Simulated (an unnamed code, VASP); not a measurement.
## GaAs in two plane-wave programs

One calculation is typed for both programs; each brings its own data sets. How far apart do they land? The cell is taken from a series of runs on this material, whose earlier steps may have relaxed, scaled, displaced or heated it; both programs get it as it stands.

Program: the unnamed code. Level of theory: plane waves, with VASP 6.6.1 beside it; PBEsol. Results are calculated unless marked as measured.

## (1) The starting structure

The cell holds 2 atoms: 1 Ga and 1 As. Cell: a = 3.951 Å, b = 3.951 Å, c = 24.900 Å, α = 90.0°, β = 90.0°, γ = 120.0°. Vacuum lies along c.

## (2) VASP: zone-centre phonons, PBEsol

Second derivatives magnify differences that forces hide, and they need a tight electronic threshold.

Lines of VASP's logs that name or quote its potential files are left out.

File INCAR:

```
SYSTEM = GaAs
PREC = Accurate
ENCUT = 500
EDIFF = 1E-08
NELM = 120
ISMEAR = 0
SIGMA = 0.01
LREAL = .FALSE.
ALGO = Normal
GGA = PS
NBANDS = 15
LORBIT = 11
LWAVE = .FALSE.
LCHARG = .FALSE.
ISIF = 2
LDIPOL = .TRUE.
IDIPOL = 3
DIPOL = 0.5 0.5 0.402
LVHAR = .TRUE.
IBRION = 8
LASPH = .TRUE.
GGA_COMPAT = .FALSE.
EFERMI = MIDGAP
NELMDL = -8
KPAR = 2
```

File POSCAR:

```
GaAs
1.0
    3.9510007710      0.0000000000      0.0000000000
   -1.9755003855      3.4216670380      0.0000000000
    0.0000000000      0.0000000000     24.9000000000
Ga As
1 1
Direct
    0.3333333333      0.6666666667      0.4133360196
    0.6666666667      0.3333333333      0.3898768318
```

File KPOINTS:

```
Automatic mesh
0
Gamma
9 9 1
0 0 0
```

The projector-augmented-wave data sets are Ga_d and As (PBE family, release 64).

Run with:

```console
$ mpirun -np 2 vasp_std
```

Numbers of over 12 decimals in the logs are rounded to 6 here.

What it wrote:

```text
[banner, memory and clock lines left out]
running    2 mpi-ranks, on    1 nodes
 distrk:  each k-point on    1 cores,    2 groups
 distr:  one band on    1 cores,    1 groups

 POSCAR found type information on POSCAR GaAs
 POSCAR found :  2 types and       2 ions
|                                                                             |
|               ----> ADVICE to this user running VASP <----                  |
|                                                                             |
|     You enforced a specific xc type in the INCAR file but a different       |
|     [... a line on the potential file left out ...]
|     I HOPE YOU KNOW WHAT YOU ARE DOING!                                     |
|                                                                             |

 LDA part: xc-table for (Slater+PW92), standard interpolation
 POSCAR, INCAR and KPOINTS ok, starting setup
 FFT: planning ... GRIDC
 FFT: planning ... GRID_SOFT
 FFT: planning ... GRID
 WAVECAR not read
 entering main loop
       N       E                     dE             d eps       ncg     rms          rms(c)
DAV:   1     0.798966971969E+02    0.79897E+02   -0.71331E+03   424   0.856E+02
DAV:   2    -0.371860917267E+00   -0.80269E+02   -0.77128E+02   459   0.174E+02
DAV:   3    -0.814986111859E+01   -0.77780E+01   -0.77344E+01   458   0.561E+01
DAV:   4    -0.848671829007E+01   -0.33686E+00   -0.33662E+00   501   0.129E+01
DAV:   5    -0.849238761339E+01   -0.56693E-02   -0.56682E-02   503   0.147E+00
DAV:   6    -0.849257506941E+01   -0.18746E-03   -0.18738E-03   509   0.271E-01
DAV:   7    -0.849257628428E+01   -0.12149E-05   -0.12147E-05   520   0.234E-02
DAV:   8    -0.849257631583E+01   -0.31548E-07   -0.31567E-07   551   0.389E-03    0.323E+00
DAV:   9    -0.817578307771E+01    0.31679E+00   -0.61670E-01   581   0.115E+01    0.186E+00
DAV:  10    -0.811805894719E+01    0.57724E-01   -0.17750E-01   472   0.300E+00    0.540E-01
DAV:  11    -0.811093083914E+01    0.71281E-02   -0.24962E-02   451   0.174E+00    0.209E-01
DAV:  12    -0.810885283291E+01    0.20780E-02   -0.40980E-03   508   0.538E-01    0.907E-02
DAV:  13    -0.810864581523E+01    0.20702E-03   -0.51003E-04   472   0.201E-01    0.526E-02
DAV:  14    -0.810825135448E+01    0.39446E-03   -0.91693E-04   465   0.165E-01    0.269E-02
[...]
DAV:  22    -0.810959459461E+01   -0.10948E-04   -0.46077E-07   444   0.299E-03    0.347E-04
DAV:  23    -0.810959666170E+01   -0.20671E-05   -0.69378E-08   458   0.112E-03    0.116E-04
DAV:  24    -0.810959787955E+01   -0.12178E-05   -0.22646E-08   387   0.670E-04    0.102E-04
DAV:  25    -0.810959810494E+01   -0.22540E-06   -0.27125E-09   370   0.262E-04    0.600E-05
DAV:  26    -0.810959821849E+01   -0.11355E-06   -0.18327E-09   327   0.190E-04    0.261E-05
DAV:  27    -0.810959823392E+01   -0.15430E-07   -0.14071E-12   369   0.181E-04    0.154E-05
DAV:  28    -0.810959824586E+01   -0.11931E-07    0.15519E-10   327   0.782E-05    0.874E-06
DAV:  29    -0.810959824707E+01   -0.12128E-08    0.36112E-10   390   0.350E-05
   1 F= -.81095982E+01 E0= -.81095982E+01  d E =0.000000E+00
 Linear response reoptimize wavefunctions to high precision
DAV:   1    -0.810959825089E+01   -0.38226E-08    0.33758E-10   292   0.279E-05
DAV:   2    -0.810959825097E+01   -0.76398E-10    0.39263E-10   369   0.147E-05
 Linear response DOF=           4
 Linear response progress:
  Degree of freedom:   1/  4
       N       E                     dE             d eps       ncg     rms          rms(c)
RMM:   1    -0.166622696463E+00   -0.16662E+00   -0.18234E-02  1527   0.792E+00
RMM:   2    -0.164753033339E+00    0.18697E-02   -0.37902E-02  2371   0.144E+00    0.515E-02
RMM:   3    -0.164552985171E+00    0.20005E-03   -0.26254E-03  2493   0.349E-01    0.366E-02
RMM:   4    -0.164362880715E+00    0.19010E-03   -0.22628E-04  2539   0.126E-01    0.106E-02
RMM:   5    -0.164304981950E+00    0.57899E-04   -0.34860E-05  2547   0.506E-02    0.163E-03
RMM:   6    -0.164306349085E+00   -0.13671E-05   -0.17840E-05  2616   0.216E-02    0.517E-04
RMM:   7    -0.164305900461E+00    0.44862E-06   -0.66246E-06  2681   0.101E-02    0.130E-04
RMM:   8    -0.164305271278E+00    0.62918E-06   -0.43941E-06  2652   0.499E-03    0.648E-05
RMM:   9    -0.164304910183E+00    0.36109E-06   -0.93114E-07  2644   0.258E-03    0.280E-05
RMM:  10    -0.164305015149E+00   -0.10497E-06   -0.56972E-07  2721   0.140E-03    0.210E-05
RMM:  11    -0.164305114786E+00   -0.99638E-07   -0.83320E-07  2618   0.763E-04    0.103E-05
RMM:  12    -0.164305059323E+00    0.55463E-07   -0.90777E-08  2671   0.430E-04    0.958E-06
RMM:  13    -0.164305122783E+00   -0.63460E-07   -0.21856E-07  2618   0.258E-04    0.701E-06
RMM:  14    -0.164305187925E+00   -0.65142E-07   -0.25326E-08  2590   0.164E-04    0.218E-06
RMM:  15    -0.164305165791E+00    0.22134E-07   -0.61696E-08  2411   0.110E-04    0.204E-06
RMM:  16    -0.164305173011E+00   -0.72200E-08    0.96801E-08  2464   0.837E-05    0.434E-07
 first order change of Fermi-energy  -0.41045E+00
 force on displaced ion       1 direction 1 : -12.210   0.001  -0.000
 Linear response progress:
  Degree of freedom:   2/  4
       N       E                     dE             d eps       ncg     rms          rms(c)
RMM:   1    -0.170027859937E+00   -0.17003E+00    0.37395E-01   454   0.932E+00
RMM:   2    -0.172490634503E+00   -0.24628E-02   -0.23110E-02   716   0.119E+00    0.172E-01
RMM:   3    -0.166855412902E+00    0.56352E-02   -0.75567E-03   702   0.509E-01    0.496E-02
RMM:   4    -0.166179758064E+00    0.67565E-03   -0.19688E-03   652   0.263E-01    0.362E-02
RMM:   5    -0.166292414654E+00   -0.11266E-03   -0.12723E-03   743   0.138E-01    0.174E-02
RMM:   6    -0.166417877854E+00   -0.12546E-03   -0.42187E-05   699   0.450E-02    0.892E-03
RMM:   7    -0.166591984582E+00   -0.17411E-03   -0.23011E-05   698   0.241E-02    0.493E-03
RMM:   8    -0.166642410495E+00   -0.50426E-04   -0.15685E-05   726   0.128E-02    0.250E-03
RMM:   9    -0.166673487256E+00   -0.31077E-04   -0.12450E-05   722   0.861E-03    0.138E-03
RMM:  10    -0.166669389559E+00    0.40977E-05   -0.93759E-06   675   0.749E-03    0.644E-04
RMM:  11    -0.166661915927E+00    0.74736E-05   -0.32597E-06   688   0.467E-03    0.372E-04
RMM:  12    -0.166660877430E+00    0.10385E-05   -0.60291E-07   721   0.197E-03    0.283E-04
RMM:  13    -0.166656223422E+00    0.46540E-05   -0.21999E-07   690   0.152E-03    0.120E-04
RMM:  14    -0.166654113405E+00    0.21100E-05   -0.53540E-08   692   0.905E-04    0.576E-05
RMM:  15    -0.166653530048E+00    0.58336E-06   -0.11655E-08   713   0.337E-04    0.317E-05
RMM:  16    -0.166653692257E+00   -0.16221E-06   -0.27400E-09   734   0.177E-04    0.163E-05
RMM:  17    -0.166653824625E+00   -0.13237E-06   -0.28112E-09   709   0.114E-04    0.165E-05
RMM:  18    -0.166654554065E+00   -0.72944E-06   -0.27292E-09   731   0.101E-04    0.119E-05
RMM:  19    -0.166654585037E+00   -0.30972E-07   -0.17132E-09   727   0.602E-05    0.481E-06
RMM:  20    -0.166654778977E+00   -0.19394E-06   -0.17875E-09   702   0.503E-05    0.326E-06
RMM:  21    -0.166654850689E+00   -0.71712E-07   -0.17895E-09   735   0.381E-05    0.203E-06
RMM:  22    -0.166654877165E+00   -0.26476E-07   -0.17596E-09   715   0.358E-05    0.541E-07
RMM:  23    -0.166654884344E+00   -0.71795E-08   -0.17407E-09   727   0.320E-05    0.291E-07
 first order change of Fermi-energy   0.12909E+01
 force on displaced ion       1 direction 3 :   0.000   0.000   2.095
 Linear response progress:
  Degree of freedom:   3/  4
       N       E                     dE             d eps       ncg     rms          rms(c)
RMM:   1    -0.460039184357E-01   -0.46004E-01    0.51347E-02  2765   0.167E+00
RMM:   2    -0.434323914561E-01    0.25715E-02   -0.60755E-03  2150   0.521E-01    0.875E-02
RMM:   3    -0.436003013823E-01   -0.16791E-03   -0.58286E-04  2335   0.174E-01    0.468E-02
RMM:   4    -0.438422802462E-01   -0.24198E-03   -0.97501E-05  2477   0.735E-02    0.623E-03
RMM:   5    -0.438735825472E-01   -0.31302E-04   -0.11636E-05  2603   0.238E-02    0.298E-03
RMM:   6    -0.438554162143E-01    0.18166E-04   -0.16226E-06  2501   0.859E-03    0.663E-04
RMM:   7    -0.438596883981E-01   -0.42722E-05   -0.54610E-07  2667   0.329E-03    0.462E-04
RMM:   8    -0.438596324835E-01    0.55915E-07   -0.75943E-08  2483   0.134E-03    0.939E-05
RMM:   9    -0.438595046752E-01    0.12781E-06   -0.27068E-08  2568   0.536E-04    0.382E-05
RMM:  10    -0.438594937279E-01    0.10947E-07   -0.33171E-09  2638   0.229E-04    0.138E-05
RMM:  11    -0.438595251416E-01   -0.31414E-07   -0.14604E-08  2607   0.113E-04    0.423E-06
RMM:  12    -0.438595268527E-01   -0.17111E-08   -0.92035E-09  2646   0.618E-05    0.109E-06
 first order change of Fermi-energy   0.41039E+00
 force on displaced ion       2 direction 1 : -12.174   0.002   0.000
 Linear response progress:
  Degree of freedom:   4/  4
       N       E                     dE             d eps       ncg     rms          rms(c)
RMM:   1    -0.584978747284E-01   -0.58498E-01    0.31469E-02   735   0.113E+00
RMM:   2    -0.585128702393E-01   -0.14996E-04   -0.19487E-03   683   0.298E-01    0.710E-02
RMM:   3    -0.579007642375E-01    0.61211E-03   -0.10814E-03   692   0.160E-01    0.278E-02
RMM:   4    -0.579014430929E-01   -0.67886E-06   -0.12569E-04   733   0.646E-02    0.187E-02
RMM:   5    -0.580245677050E-01   -0.12312E-03   -0.25233E-05   736   0.277E-02    0.414E-03
RMM:   6    -0.580852174117E-01   -0.60650E-04   -0.29345E-06   719   0.108E-02    0.318E-03
RMM:   7    -0.581962405006E-01   -0.11102E-03   -0.39150E-06   729   0.784E-03    0.128E-03
RMM:   8    -0.582038953125E-01   -0.76548E-05   -0.10286E-06   700   0.349E-03    0.822E-04
RMM:   9    -0.582203491253E-01   -0.16454E-04   -0.17212E-06   718   0.268E-03    0.436E-04
RMM:  10    -0.582208623851E-01   -0.51326E-06   -0.84848E-07   702   0.218E-03    0.225E-04
RMM:  11    -0.582169906360E-01    0.38717E-05   -0.52017E-07   679   0.153E-03    0.141E-04
RMM:  12    -0.582155334492E-01    0.14572E-05   -0.10852E-07   719   0.665E-04    0.689E-05
RMM:  13    -0.582129592054E-01    0.25742E-05   -0.53146E-08   692   0.510E-04    0.398E-05
RMM:  14    -0.582117076474E-01    0.12516E-05   -0.21542E-08   711   0.284E-04    0.306E-05
RMM:  15    -0.582114723812E-01    0.23527E-06   -0.46818E-09   722   0.141E-04    0.984E-06
RMM:  16    -0.582115952333E-01   -0.12285E-06   -0.28430E-09   719   0.743E-05    0.629E-06
RMM:  17    -0.582118807178E-01   -0.28548E-06   -0.24132E-09   702   0.522E-05    0.385E-06
RMM:  18    -0.582122780081E-01   -0.39729E-06   -0.24971E-09   714   0.432E-05    0.218E-06
RMM:  19    -0.582124646184E-01   -0.18661E-06   -0.23746E-09   712   0.362E-05    0.221E-06
RMM:  20    -0.582125412140E-01   -0.76596E-07   -0.16894E-09   755   0.258E-05    0.537E-07
RMM:  21    -0.582125649900E-01   -0.23776E-07    0.80135E-10   740   0.209E-05    0.538E-07
RMM:  22    -0.582125771399E-01   -0.12150E-07    0.90848E-09   660   0.202E-05    0.200E-07
RMM:  23    -0.582125759731E-01    0.11668E-08    0.28385E-08   650   0.202E-05    0.143E-07
 first order change of Fermi-energy  -0.13713E+01
 force on displaced ion       2 direction 3 :   0.000  -0.000  -4.636
 Linear response finished
```

Hardware: 2 MPI ranks of AMD EPYC 7R43 (Zen 3), shared host.

Parts of OUTCAR (step 2):

```text
ion  position               nearest neighbor table
   1  0.333  0.667  0.413-   2 2.35   2 2.35   2 2.35
   2  0.667  0.333  0.390-   1 2.35   1 2.35   1 2.35

  LATTYP: Found a hexagonal cell.
 ALAT       =     3.9510007710
 C/A-ratio  =     6.3022007444

 Subroutine GETGRP returns: Found  6 space group operations
 (whereof  6 operations were pure point group operations)

The static configuration has the point symmetry C_3v.

 Found     12 irreducible k-points:

   k-points           NKPTS =     12   k-points in BZ     NKDIM =     12   number of bands    NBANDS=     15

   dimension x,y,z NGX =    30 NGY =   30 NGZ =  192
   dimension x,y,z NGXF=    60 NGYF=   60 NGZF=  384

   ENCUT  =  500.0 eV  36.75 Ry    6.06 a.u.   7.20  7.20 45.40*2*pi/ulx,y,z

   NELECT =      18.0000    total number of electrons

 k-points in reciprocal lattice and weights: Automatic mesh
   0.00000000  0.00000000  0.00000000       0.012
   0.11111111  0.00000000  0.00000000       0.074
   0.22222222  0.00000000  0.00000000       0.074
   0.33333333 -0.00000000  0.00000000       0.074
   0.44444444  0.00000000  0.00000000       0.074
   0.11111111  0.11111111  0.00000000       0.074
   0.22222222  0.11111111  0.00000000       0.148
   0.33333333  0.11111111  0.00000000       0.148
   0.44444444  0.11111111  0.00000000       0.074
   0.22222222  0.22222222  0.00000000       0.074
   0.33333333  0.22222222  0.00000000       0.148
   0.33333333  0.33333333  0.00000000       0.025

 dipolmoment           0.000000      0.000000     -0.057530 electrons x Angstroem

 average (electrostatic) potential at core
       1 -73.7138       2 -57.4284

  Total        0.6784395      0.6784395      0.0020053     -0.0000000      0.0000000      0.0000000
  in kB        3.2290701      3.2290701      0.0095441     -0.0000000      0.0000000      0.0000000
  external PRESSURE =       2.1558948 kB  Pullay stress =       0.0000000 kB

  energy-cutoff  :      500.00
  volume of cell :      336.62
      direct lattice vectors                 reciprocal lattice vectors
     3.951000771  0.000000000  0.000000000     0.253100432  0.146127602  0.000000000
    -1.975500385  3.421667038  0.000000000     0.000000000  0.292255205  0.000000000
     0.000000000  0.000000000 24.900000000     0.000000000  0.000000000  0.040160643

 POSITION                                       TOTAL-FORCE (eV/Angst)
 -----------------------------------------------------------------------------------
     -0.00000      2.28111     10.29207        -0.000000      0.000000      0.008101
      1.97550      1.14056      9.70793         0.000000      0.000000     -0.008101
 -----------------------------------------------------------------------------------
    total drift:                                0.000001     -0.000000     -0.000204

 Eigenvectors and eigenvalues of the dynamical matrix
 ----------------------------------------------------

   1 f  =    9.083627 THz    57.074113 2PiTHz  302.997190 cm-1    37.566847 meV
             X         Y         Z           dx          dy          dz
     -0.000000  2.281111 10.292067    -0.720219    0.000000    0.000000
      1.975500  1.140556  9.707933     0.693747    0.000000    0.000000

   2 f  =    9.083627 THz    57.074113 2PiTHz  302.997190 cm-1    37.566847 meV
             X         Y         Z           dx          dy          dz
     -0.000000  2.281111 10.292067    -0.000000    0.720219    0.000000
      1.975500  1.140556  9.707933    -0.000000   -0.693747   -0.000000

   3 f  =    3.989302 THz    25.065521 2PiTHz  133.068778 cm-1    16.498418 meV
             X         Y         Z           dx          dy          dz
     -0.000000  2.281111 10.292067     0.000000    0.000000   -0.181570
      1.975500  1.140556  9.707933     0.000000    0.000000    0.983378

   4 f/i=    0.006761 THz     0.042479 2PiTHz    0.225516 cm-1     0.027960 meV
             X         Y         Z           dx          dy          dz
     -0.000000  2.281111 10.292067    -0.629259   -0.292093    0.000000
      1.975500  1.140556  9.707933    -0.653270   -0.303238    0.000000

   5 f/i=    0.006761 THz     0.042479 2PiTHz    0.225516 cm-1     0.027960 meV
             X         Y         Z           dx          dy          dz
     -0.000000  2.281111 10.292067    -0.292093    0.629259   -0.000000
      1.975500  1.140556  9.707933    -0.303238    0.653270   -0.000000

   6 f/i=    2.852766 THz    17.924456 2PiTHz   95.158025 cm-1    11.798086 meV
             X         Y         Z           dx          dy          dz
     -0.000000  2.281111 10.292067     0.000000   -0.000000   -0.983378
      1.975500  1.140556  9.707933     0.000000   -0.000000   -0.181570

 ELASTIC MODULI CONTR FROM IONIC RELAXATION (kBar)
 Direction    XX          YY          ZZ          XY          YZ          ZX
 --------------------------------------------------------------------------------
 XX         -48.4801     20.6032    -23.0051      0.0000    -22.8321     -0.0000
 YY          20.6032    -48.4801    -23.0051     -0.0000     22.8321      0.0000
 ZZ         -23.0051    -23.0051    -37.9695      0.0000     -0.0000     -0.0000
 XY           0.0000     -0.0000      0.0000    -34.5416      0.0000    -26.9256
 YZ         -22.8321     22.8321     -0.0000      0.0000    -15.0920      0.0000
 ZX          -0.0000      0.0000     -0.0000    -26.9256      0.0000    -20.9888
 --------------------------------------------------------------------------------

 vacuum level on the upper side and lower side of the slab         0.749         1.519
```

The gap is read on the k-mesh alone, so it is an upper bound where the band edges lie off the mesh. Energies printed during the response cycles are not total energies of the cell. The PAW data sets were made with PBE, which is usual practice but a small mismatch for other functionals.

## Going back: the dipole correction in a response run

The input of VASP's phonon run in step 2 combines linear response (IBRION = 8) with the dipole correction (LDIPOL). VASP doesn't warn of that, but in this version the combination can spoil the modes that move atoms along the normal. The modes show it: a free slab can be moved in any direction at no cost, so three of them must be zero, yet only two lie within 10 cm⁻¹ of zero.

The rerun leaves the dipole correction out. Changes to INCAR:

```diff
-LDIPOL = .TRUE.
-IDIPOL = 3
-DIPOL = 0.5 0.5 0.402
-LVHAR = .TRUE.
-KPAR = 2
+KPAR = 4
```

KPAR shares the k points among the ranks. The runs side by side:

| run | LDIPOL |
| --- | --- |
| first run | on |
| rerun | off |
| finite displacements | on |

The modes in cm⁻¹, with imaginary ones negative and each column sorted, so that a row need not be the same vibration throughout:

| no. | first run | rerun | finite displacements |
| --- | --- | --- | --- |
| 1 | -95.2 | -0.3 | -0.1 |
| 2 | -0.2 | -0.2 | -0.1 |
| 3 | -0.2 | -0.2 | 0.0 |
| 4 | 133.1 | 144.4 | 144.2 |
| 5 | 303.0 | 303.0 | 303.0 |
| 6 | 303.0 | 303.0 | 303.0 |

Finite displacements (IBRION = 6) are an independent check, and do work with the dipole correction. Row by row, the rerun and that check differ by at most 0.2 cm⁻¹. The first run was on 2 MPI ranks of AMD EPYC 7R43 (Zen 3), shared host. The new runs used another build of VASP 6.6.1, on 4 MPI ranks of AMD EPYC (Zen 4) in a virtual machine, shared host.

Row by row, the first run and the rerun differ most at no. 1 (-95.2 against -0.3 cm⁻¹) and no. 4 (133.1 against 144.4 cm⁻¹). The new values replace the first ones. The other numbers above are still those of the first settings.

[end of part 1 of 2]

[Lines on the potential files, build, host, timing and source positions are cut from VASP's logs without a mark.]

[Logs are printed without paths, hosts, clocks, repeated set-up lines and the standing remarks that a program may print on its own settings, such as how far it seeks lower states.]

[Hosts, paths, dates, database ids (printed as entryN), source tags and the programs' standing remarks are cut or masked in the printed files.]

[VASP runs that did not converge can be left out without a line of their own.]
